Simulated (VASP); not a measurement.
# CaO: a GW gap and what it depends on

Aim: test the GW correction to the gap of CaO. The starting structure is a measured crystal structure from the Crystallography Open Database. Cell and atoms stay as given.

Main program and level: VASP 6.6.1; GW on LDA orbitals, with plane waves and PAW data sets made for GW.

## Step 1: The structure

Symmetry: Fm-3m, No. 225, cubic system. The conventional cell has a = 4.817 Å, b = 4.817 Å, c = 4.817 Å, α = 90.00°, β = 90.00°, γ = 90.00°. Nearest to Ca lie 6 O at 2.41 Å. O has 6 Ca at 2.41 Å nearest. Farther neighbours and most contacts between anions are not listed.

## Step 2: G0W0 (response cutoff 100 eV, 4×4×4 mesh)

It reads the orbitals and their derivatives (WAVECAR and WAVEDER) of a run with the empty bands, which follows a ground-state run; neither is shown.

INCAR reads:

```
SYSTEM = CaO
PREC = Accurate
ENCUT = 440
ISMEAR = 0
SIGMA = 0.01
LREAL = .FALSE.
GGA = CA
NBANDS = 64
ALGO = EVGW0
NELMGW = 1
ENCUTGW = 100
NOMEGA = 40
PRECFOCK = Fast
NBANDSGW = 16
LWAVE = .FALSE.
LCHARG = .FALSE.
```

POSCAR reads:

```
CaO
1.0
    0.0000000000      2.4087000000      2.4087000000
    2.4087000000      0.0000000000      2.4087000000
    2.4087000000      2.4087000000      0.0000000000
Ca O
1 1
Direct
    0.0000000000      0.0000000000      0.0000000000
    0.5000000000      0.5000000000      0.5000000000
```

KPOINTS reads:

```
Automatic mesh
0
Gamma
4 4 4
0 0 0
```

PAW data sets: Ca_sv_GW and O_GW (LDA family, release 64).

Command:

```
> mpirun -np 4 vasp_std
```

Output:

```text
[banner, memory and clock lines left out]
running    4 mpi-ranks, on    1 nodes
 distrk:  each k-point on    4 cores,    1 groups
 distr:  one band on    1 cores,    4 groups

 POSCAR found type information on POSCAR CaO
 POSCAR found :  2 types and       2 ions
|                                                                             |
|           W    W    AA    RRRRR   N    N  II  N    N   GGGG   !!!           |
|           W    W   A  A   R    R  NN   N  II  NN   N  G    G  !!!           |
|           W    W  A    A  R    R  N N  N  II  N N  N  G       !!!           |
|           W WW W  AAAAAA  RRRRR   N  N N  II  N  N N  G  GGG   !            |
|           WW  WW  A    A  R   R   N   NN  II  N   NN  G    G                |
|           W    W  A    A  R    R  N    N  II  N    N   GGGG   !!!           |
|                                                                             |
|     The default for ENCUTGWSOFT is different in this version of VASP.       |
|     please manually set ENCUTGWSOFT =100 in the INCAR file.                 |
|                                                                             |

 LDA part: xc-table for (Slater(with rela. corr.)+CA(PZ))
 , standard interpolation
 found WAVECAR, reading the header
 POSCAR, INCAR and KPOINTS ok, starting setup
 FFT: planning ... GRIDC
 FFT: planning ... GRID_SOFT
 FFT: planning ... GRID
 reading WAVECAR
 the WAVECAR file was read successfully
 initial charge from wavefunction
 available memory per node:     71.61 GB, setting MAXMEM to     73327

 The Fermi energy was updated, please check that it is located mid-gap
 values below the HOMO (VB) or above the LUMO (CB) will cause erroneous energies
 E-fermi :   5.9041

 calculate exact exchange contribution
 the WAVEDER file was read successfully
energies w=
    0.000    0.000    1.558    0.000    3.107    0.000    4.639    0.000
    6.146    0.000    7.625    0.000    9.072    0.000   10.487    0.000
   11.871    0.000   13.227    0.000   14.559    0.000   15.872    0.000
   17.172    0.000   18.465    0.000   19.759    0.000   21.061    0.000
   22.381    0.000   23.727    0.000   25.110    0.000   26.543    0.000
   28.039    0.000   29.615    0.000   31.290    0.000   33.087    0.000
   35.035    0.000   37.171    0.000   39.539    0.000   42.198    0.000
   45.226    0.000   48.729    0.000   52.850    0.000   57.796    0.000
   63.868    0.000   71.526    0.000   81.509    0.000   95.079    0.000
  114.586    0.000  144.956    0.000  198.550    0.000  317.716    0.000
 responsefunction array rank=      72
 LDA part: xc-table for (Slater(with rela. corr.)+CA(PZ))
 , standard interpolation

 min. memory requirement per mpi rank     66.4 MB, per node    265.8 MB

 allocating  10 responsefunctions rank=    72
 shmem allocating  40 responsefunctions rank=    72
 response function shared by NCSHMEM nodes    1
 Doing           10  frequencies on each core in blocks of           40
NQ=   1    0.0000    0.0000    0.0000,
|.........|.........|.........|.........|.........|.........|.........|.........
 performed         73000 updates of chi_q(r,r)
[... 26 lines left out ...]
|.........|.........|.........|.........|.........|.........|.........|.........
 performed       1039000 updates of chi_q(r,r)
 total number of BLAS operations         33.28 Gflops
 resolving degeneracies of screened two electron integrals

 calculate QP shifts <psi_nk| G(iteration)W_0 |psi_nk>: iteration 1
 entering main loop
```

Wall time 4.8 s (4 MPI ranks of Intel Xeon 6975P-C (Granite Rapids), shared host); peak memory 0.49 GiB.

The logs omit lines about the potential files and the build; timing stands in the text.

OUTCAR, selected parts (step 2):

```text
ion  position               nearest neighbor table
   1  0.000  0.000  0.000-   2 2.41   2 2.41   2 2.41   2 2.41   2 2.41   2 2.41
   2  0.500  0.500  0.500-   1 2.41   1 2.41   1 2.41   1 2.41   1 2.41   1 2.41

  LATTYP: Found a face centered cubic cell.
 ALAT       =     4.8174000000

 Subroutine GETGRP returns: Found 48 space group operations
 (whereof 48 operations were pure point group operations)

The static configuration has the point symmetry O_h .

 Found      8 irreducible k-points:

   k-points           NKPTS =      8   k-points in BZ     NKDIM =     64   number of bands    NBANDS=     64

   dimension x,y,z NGX =    24 NGY =   24 NGZ =   24
   dimension x,y,z NGXF=    48 NGYF=   48 NGZF=   48

   ENCUT  =  440.0 eV  32.34 Ry    5.69 a.u.   5.83  5.83  5.83*2*pi/ulx,y,z

   NELECT =      16.0000    total number of electrons

  energy-cutoff  :      440.00
  volume of cell :       27.95
      direct lattice vectors                 reciprocal lattice vectors
     0.000000000  2.408700000  2.408700000    -0.207580853  0.207580853  0.207580853
     2.408700000  0.000000000  2.408700000     0.207580853 -0.207580853  0.207580853
     2.408700000  2.408700000  0.000000000     0.207580853  0.207580853 -0.207580853

 k-points in reciprocal lattice and weights: Automatic mesh
   0.00000000  0.00000000  0.00000000       0.016
   0.25000000  0.00000000  0.00000000       0.125
   0.50000000  0.00000000  0.00000000       0.062
   0.25000000  0.25000000  0.00000000       0.094
   0.50000000  0.25000000  0.00000000       0.375
  -0.25000000  0.25000000  0.00000000       0.188
   0.50000000  0.50000000  0.00000000       0.047
  -0.25000000  0.50000000  0.25000000       0.094

 E-fermi :   5.9041

 QP shifts <psi_nk| G(iteration)W_0 |psi_nk>: iteration 1
 for sc-GW calculations column KS-energies equals QP-energies in previous step
 and V_xc(KS)=  KS-energies - (<T + V_ion + V_H > + <T+V_H+V_ion>^1  + <V_x>^1)
 k-point   1 :       0.0000    0.0000    0.0000
  band No.  KS-energies  QP-energies   sigma(KS)   V_xc(KS)     V^pw_x(r,r')   Z            occupation Imag(sigma)
    ...
      5     -11.0140     -12.8857     -21.6163     -18.8358     -30.4113       0.6732       2.0000       1.1011
      6       4.1677       3.5901     -20.0074     -19.2362     -24.3771       0.7488       2.0000       0.2622
      7       4.1677       3.5901     -20.0074     -19.2362     -24.3771       0.7488       2.0000       0.2622
      8       4.1677       3.5901     -20.0074     -19.2362     -24.3771       0.7488       2.0000       0.2622
      9       8.6856       9.7506     -10.1140     -11.4105      -6.3004       0.8214       0.0000      -0.1708
     10      10.2649      12.6445     -10.9887     -13.9551      -6.4848       0.8022       0.0000      -0.2247
     11      10.2649      12.6445     -10.9887     -13.9551      -6.4848       0.8022       0.0000      -0.2247
     12      10.2649      12.6445     -10.9887     -13.9551      -6.4848       0.8022       0.0000      -0.2247
    ...

 k-point   2 :       0.2500    0.0000    0.0000
  band No.  KS-energies  QP-energies   sigma(KS)   V_xc(KS)     V^pw_x(r,r')   Z            occupation Imag(sigma)
    ...
      5     -10.3365     -12.2832     -22.4897     -19.6832     -30.6112       0.6936       2.0000       0.9508
      6       2.6031       1.8489     -17.6955     -16.6857     -21.8038       0.7469       2.0000       0.3057
      7       3.5013       2.9065     -19.1596     -18.3629     -23.4540       0.7466       2.0000       0.2804
      8       3.5013       2.9065     -19.1596     -18.3629     -23.4540       0.7466       2.0000       0.2804
      9      10.2708      12.3305     -10.7521     -13.3198      -6.4157       0.8022       0.0000      -0.2229
     10      10.8249      12.2061     -11.8943     -13.6316      -8.1307       0.7950       0.0000      -0.2042
     11      11.2353      13.7737     -11.6354     -14.8519      -6.9539       0.7892       0.0000      -0.2593
     12      11.2353      13.7737     -11.6354     -14.8519      -6.9539       0.7892       0.0000      -0.2593
    ...

 k-point   3 :       0.5000    0.0000    0.0000
  band No.  KS-energies  QP-energies   sigma(KS)   V_xc(KS)     V^pw_x(r,r')   Z            occupation Imag(sigma)
    ...
      5      -9.8022     -11.8057     -23.0421     -20.2345     -30.8625       0.7136       2.0000       0.8793
      6       1.4851       0.6227     -16.6603     -15.4931     -20.8985       0.7388       2.0000       0.3740
      7       2.9584       2.3388     -18.6444     -17.8044     -22.9737       0.7376       2.0000       0.3050
      8       2.9584       2.3388     -18.6444     -17.8044     -22.9737       0.7376       2.0000       0.3050
      9      11.0965      13.3854     -13.2607     -16.2180      -9.0890       0.7740       0.0000      -0.2562
     10      12.4008      13.5089      -9.1032     -10.4718      -4.8858       0.8096       0.0000      -0.2496
     11      12.4344      15.2326     -12.7505     -16.3849      -7.8110       0.7699       0.0000      -0.3171
     12      12.4344      15.2326     -12.7505     -16.3849      -7.8110       0.7699       0.0000      -0.3171
    ...

 k-point   4 :       0.2500    0.2500    0.0000
  band No.  KS-energies  QP-energies   sigma(KS)   V_xc(KS)     V^pw_x(r,r')   Z            occupation Imag(sigma)
    ...
      5     -10.4740     -12.3838     -22.3449     -19.5476     -30.6344       0.6828       2.0000       0.9716
      6       2.4637       1.7064     -17.9767     -16.9571     -22.2757       0.7428       2.0000       0.3233
      7       3.8619       3.2434     -19.5996     -18.7723     -23.9260       0.7477       2.0000       0.2686
      8       3.8619       3.2434     -19.5996     -18.7723     -23.9260       0.7477       2.0000       0.2686
      9       8.7131      10.6738      -9.9614     -12.3754      -5.7667       0.8122       0.0000      -0.1949
     10      10.5971      12.1335     -10.9904     -12.8964      -6.9180       0.8061       0.0000      -0.1999
     11      12.1331      14.8426     -12.3279     -15.8115      -7.4892       0.7778       0.0000      -0.2955
     12      12.1331      14.8426     -12.3279     -15.8115      -7.4892       0.7778       0.0000      -0.2955
    ...

[... 4 further parts left out ...]
```

G0W0 (response cutoff 100 eV, 4×4×4 mesh): the quasiparticle gap on this mesh is 5.826 eV, +2.353 eV from the LDA gap on the same points, with 64 bands.

## Step 3: G0W0 (response cutoff 160 eV, 4×4×4 mesh)

It reads the orbitals and their derivatives (WAVECAR and WAVEDER) of a run with the empty bands, which follows a ground-state run; neither is shown.

INCAR: that of step 2 with these lines changed.

```diff
@@ -7,6 +7,6 @@
 GGA = CA
-NBANDS = 64
+NBANDS = 132
 ALGO = EVGW0
 NELMGW = 1
-ENCUTGW = 100
+ENCUTGW = 160
 NOMEGA = 40
```

POSCAR is that of step 2.

KPOINTS is that of step 2.

Command:

```
> mpirun -np 4 vasp_std
```

Output:

```text
[banner, memory and clock lines left out]
running    4 mpi-ranks, on    1 nodes
[...]
|                                                                             |
|           W    W    AA    RRRRR   N    N  II  N    N   GGGG   !!!           |
|           W    W   A  A   R    R  NN   N  II  NN   N  G    G  !!!           |
|           W    W  A    A  R    R  N N  N  II  N N  N  G       !!!           |
|           W WW W  AAAAAA  RRRRR   N  N N  II  N  N N  G  GGG   !            |
|           WW  WW  A    A  R   R   N   NN  II  N   NN  G    G                |
|           W    W  A    A  R    R  N    N  II  N    N   GGGG   !!!           |
|                                                                             |
|     The default for ENCUTGWSOFT is different in this version of VASP.       |
|     please manually set ENCUTGWSOFT =160 in the INCAR file.                 |
|                                                                             |

 LDA part: xc-table for (Slater(with rela. corr.)+CA(PZ))
[...]
total number of BLAS operations         95.03 Gflops
NQ=   4    0.2500    0.2500    0.0000,
|.........|.........|.........|.........|.........|.........|.........|.........
[... 12 lines left out ...]
 performed       1928000 updates of chi_q(r,r)
 total number of BLAS operations        254.16 Gflops
NQ=   8   -0.2500    0.5000    0.2500,
|.........|.........|.........|.........|.........|.........|.........|.........
 performed       2215000 updates of chi_q(r,r)
 total number of BLAS operations        285.10 Gflops
 resolving degeneracies of screened two electron integrals

 calculate QP shifts <psi_nk| G(iteration)W_0 |psi_nk>: iteration 1
 entering main loop
[key lines of the parts left out:]
E-fermi :   5.9041
```

The job ended after 9.4 s (4 MPI ranks; peak memory 0.59 GiB).

From OUTCAR (step 3):

```text
 QP shifts <psi_nk| G(iteration)W_0 |psi_nk>: iteration 1
 for sc-GW calculations column KS-energies equals QP-energies in previous step
 and V_xc(KS)=  KS-energies - (<T + V_ion + V_H > + <T+V_H+V_ion>^1  + <V_x>^1)
 k-point   1 :       0.0000    0.0000    0.0000
  band No.  KS-energies  QP-energies   sigma(KS)   V_xc(KS)     V^pw_x(r,r')   Z            occupation Imag(sigma)
    ...
      5     -11.0140     -12.9283     -21.7224     -18.8358     -30.4113       0.6632       2.0000       1.1071
      6       4.1677       3.3627     -20.3172     -19.2362     -24.3771       0.7447       2.0000       0.2612
      7       4.1677       3.3627     -20.3172     -19.2362     -24.3771       0.7447       2.0000       0.2612
      8       4.1677       3.3627     -20.3172     -19.2362     -24.3771       0.7447       2.0000       0.2612
      9       8.6856       9.7097     -10.1609     -11.4105      -6.3004       0.8195       0.0000      -0.1667
     10      10.2649      12.5069     -11.1594     -13.9551      -6.4848       0.8019       0.0000      -0.2295
     11      10.2649      12.5069     -11.1594     -13.9551      -6.4848       0.8019       0.0000      -0.2295
     12      10.2649      12.5069     -11.1594     -13.9551      -6.4848       0.8019       0.0000      -0.2295
    ...

[... 1 part as in an earlier step ...]

[... 2 further parts left out ...]
[key lines of the parts left out:]
E-fermi :   5.9041
```

G0W0 (response cutoff 160 eV, 4×4×4 mesh): the quasiparticle gap on this mesh is 5.948 eV, +2.475 eV from the LDA gap on the same points, with 132 bands.

## Step 4: G0W0 (response cutoff 240 eV, 4×4×4 mesh)

It reads the orbitals and their derivatives (WAVECAR and WAVEDER) of a run with the empty bands, which follows a ground-state run; neither is shown.

INCAR: that of step 3 with these lines changed.

```diff
@@ -7,6 +7,6 @@
 GGA = CA
-NBANDS = 132
+NBANDS = 236
 ALGO = EVGW0
 NELMGW = 1
-ENCUTGW = 160
+ENCUTGW = 240
 NOMEGA = 40
```

POSCAR is that of step 3.

KPOINTS is that of step 3.

Command:

```
> mpirun -np 4 vasp_std
```

Output:

```text
[banner, memory and clock lines left out]
running    4 mpi-ranks, on    1 nodes
[...]
|                                                                             |
|           W    W    AA    RRRRR   N    N  II  N    N   GGGG   !!!           |
|           W    W   A  A   R    R  NN   N  II  NN   N  G    G  !!!           |
|           W    W  A    A  R    R  N N  N  II  N N  N  G       !!!           |
|           W WW W  AAAAAA  RRRRR   N  N N  II  N  N N  G  GGG   !            |
|           WW  WW  A    A  R   R   N   NN  II  N   NN  G    G                |
|           W    W  A    A  R    R  N    N  II  N    N   GGGG   !!!           |
|                                                                             |
|     The default for ENCUTGWSOFT is different in this version of VASP.       |
|     please manually set ENCUTGWSOFT =240 in the INCAR file.                 |
|                                                                             |

 LDA part: xc-table for (Slater(with rela. corr.)+CA(PZ))
[...]
total number of BLAS operations        615.47 Gflops
NQ=   4    0.2500    0.2500    0.0000,
|.........|.........|.........|.........|.........|.........|.........|.........
 performed       1799000 updates of chi_q(r,r)
 total number of BLAS operations        840.14 Gflops
NQ=   5    0.5000    0.2500    0.0000,
|.........|.........|.........|.........|.........|.........|.........|.........
 performed       2485000 updates of chi_q(r,r)
 total number of BLAS operations       1146.06 Gflops
NQ=   6   -0.2500    0.2500    0.0000,
|.........|.........|.........|.........|.........|.........|.........|.........
 performed       3096000 updates of chi_q(r,r)
 total number of BLAS operations       1422.97 Gflops
NQ=   7    0.5000    0.5000    0.0000,
|.........|.........|.........|.........|.........|.........|.........|.........
 performed       3495000 updates of chi_q(r,r)
 total number of BLAS operations       1592.09 Gflops
NQ=   8   -0.2500    0.5000    0.2500,
|.........|.........|.........|.........|.........|.........|.........|.........
 performed       4015000 updates of chi_q(r,r)
 total number of BLAS operations       1801.00 Gflops
 resolving degeneracies of screened two electron integrals

 calculate QP shifts <psi_nk| G(iteration)W_0 |psi_nk>: iteration 1
 entering main loop
[key lines of the parts left out:]
E-fermi :   5.9041
```

Elapsed: 22 s, on 4 MPI ranks; peak memory 0.87 GiB.

From OUTCAR (step 4):

```text
 QP shifts <psi_nk| G(iteration)W_0 |psi_nk>: iteration 1
 for sc-GW calculations column KS-energies equals QP-energies in previous step
 and V_xc(KS)=  KS-energies - (<T + V_ion + V_H > + <T+V_H+V_ion>^1  + <V_x>^1)
 k-point   1 :       0.0000    0.0000    0.0000
  band No.  KS-energies  QP-energies   sigma(KS)   V_xc(KS)     V^pw_x(r,r')   Z            occupation Imag(sigma)
    ...
      5     -11.0140     -13.0708     -21.9605     -18.8358     -30.4113       0.6582       2.0000       1.1197
      6       4.1677       3.1973     -20.5439     -19.2362     -24.3771       0.7420       2.0000       0.2683
      7       4.1677       3.1973     -20.5439     -19.2362     -24.3771       0.7420       2.0000       0.2683
      8       4.1677       3.1973     -20.5439     -19.2362     -24.3771       0.7420       2.0000       0.2683
      9       8.6856       9.6456     -10.2376     -11.4105      -6.3004       0.8184       0.0000      -0.1595
     10      10.2649      12.4356     -11.2461     -13.9551      -6.4848       0.8013       0.0000      -0.2274
     11      10.2649      12.4356     -11.2461     -13.9551      -6.4848       0.8013       0.0000      -0.2274
     12      10.2649      12.4356     -11.2461     -13.9551      -6.4848       0.8013       0.0000      -0.2274
    ...

[... 1 part as in an earlier step ...]

[... 2 further parts left out ...]
[key lines of the parts left out:]
E-fermi :   5.9041
```

G0W0 (response cutoff 240 eV, 4×4×4 mesh): the quasiparticle gap on this mesh is 6.064 eV, +2.591 eV from the LDA gap on the same points, with 236 bands.

## Going back to the frequency grid

The frequency grid of the run of step 2 drew no warning, which doesn't mean that it is fine enough. NOMEGA = 40 has to cover frequencies up to 318 eV, and near 10 eV its points are 1.42 eV apart. A coarse grid also brings a wide broadening, because the default CSHIFT goes as OMEGAMAX/NOMEGA, and that shifts the quasiparticle levels.

The cure is more frequencies, with the end of the grid's dense part (OMEGAMAX) set by hand. CSHIFT is fixed as well, or the broadening would change with every grid. After a fresh ground state and empty bands, the GW step runs with these changes:

```diff
-NOMEGA = 40
+NOMEGA = 384
+MAXMEM = 1400
+OMEGAMAX = 30
+CSHIFT = 0.2
```

MAXMEM only caps each rank's memory. Started by `mpirun -np 4 vasp_std`, it gives these band edges in OUTCAR:

```text
 k-point   1 :       0.0000    0.0000    0.0000
  band No.  KS-energies  QP-energies   sigma(KS)   V_xc(KS)     V^pw_x(r,r')   Z            occupation Imag(sigma)
    ...
      8       4.1677       3.6164     -19.9712     -19.2362     -24.3771       0.7500       2.0000       0.0501
    ...
 k-point   7 :       0.5000    0.5000    0.0000
  band No.  KS-energies  QP-energies   sigma(KS)   V_xc(KS)     V^pw_x(r,r')   Z            occupation Imag(sigma)
    ...
      9       7.6405       9.3737      -9.6085     -11.7182      -5.5572       0.8216       0.0000      -0.0367
```

All runs of the test:

| run | NOMEGA | OMEGAMAX (eV) | CSHIFT (eV) | spacing near 10 eV (eV) | gap (eV) | wall time |
| --- | --- | --- | --- | --- | --- | --- |
| first run | 40 | default | default | 1.42 | 5.826 | 4.8 s |
| the same again | 40 | default | default | 1.42 | 5.826 | 13 s |
| test | 192 | 30 | 0.4 | 0.30 | 5.771 | 14 s |
| test | 192 | 30 | 0.2 | 0.30 | 5.764 | 13 s |
| rerun | 384 | 30 | 0.2 | 0.15 | 5.757 | 17 s |

Doubling the grid from 192 to 384 points moves the gap by 7 meV. Halving the broadening from 0.4 to 0.2 eV moves it by 7 meV. So the frequency integration is now good to about 0.02 eV. The first run was on 4 MPI ranks of Intel Xeon 6975P-C (Granite Rapids), shared host. The new runs used another build of VASP 6.6.1, on 4 MPI ranks of AMD EPYC (Zen 3) in a virtual machine, shared host.

Each of these GW runs was repeated in this way:

| run | first gap (eV) | rerun (eV) | change (eV) | direct gap (eV) | NOMEGA | last doubling (eV) | wall time, on various hosts |
| --- | --- | --- | --- | --- | --- | --- | --- |
| G0W0 on LDA, 64 bands, ENCUTGW 100 eV (step 2) | 5.826 | 5.757 | -0.068 | 6.161 → 6.097 | 40 → 384 | -0.007 | 4.8 s (4 ranks) → 17 s (4 ranks) |
| G0W0 on LDA, 132 bands, ENCUTGW 160 eV (step 3) | 5.948 | 5.880 | -0.067 | 6.347 → 6.282 | 40 → 384 | -0.007 | 9.4 s (4 ranks) → 30 s (4 ranks) |
| G0W0 on LDA, 236 bands, ENCUTGW 240 eV (step 4) | 6.064 | 5.997 | -0.067 | 6.448 → 6.383 | 40 → 384 | -0.004 | 22 s (4 ranks) → 1.8 min (4 ranks) |

The coarse grids put every gap about 0.07 eV too high. The reruns' values replace them. Differences between these gaps change by up to 0.002 eV. Anything else that rests on VASP's first quasiparticle levels still carries the first grid's error. The reruns keep the bands, response cutoff and k mesh of the first, so they say nothing about convergence in those.

[end of part 1 of 2]

[Lines on the potential files, build, host, timing and source positions are cut from VASP's logs without a mark.]

[Logs are printed without paths, hosts, clocks, repeated set-up lines and the standing remarks that a program may print on its own settings, such as how far it seeks lower states.]

[Hosts, paths, dates, database ids (printed as entryN), source tags and the programs' standing remarks are cut or masked in the printed files.]
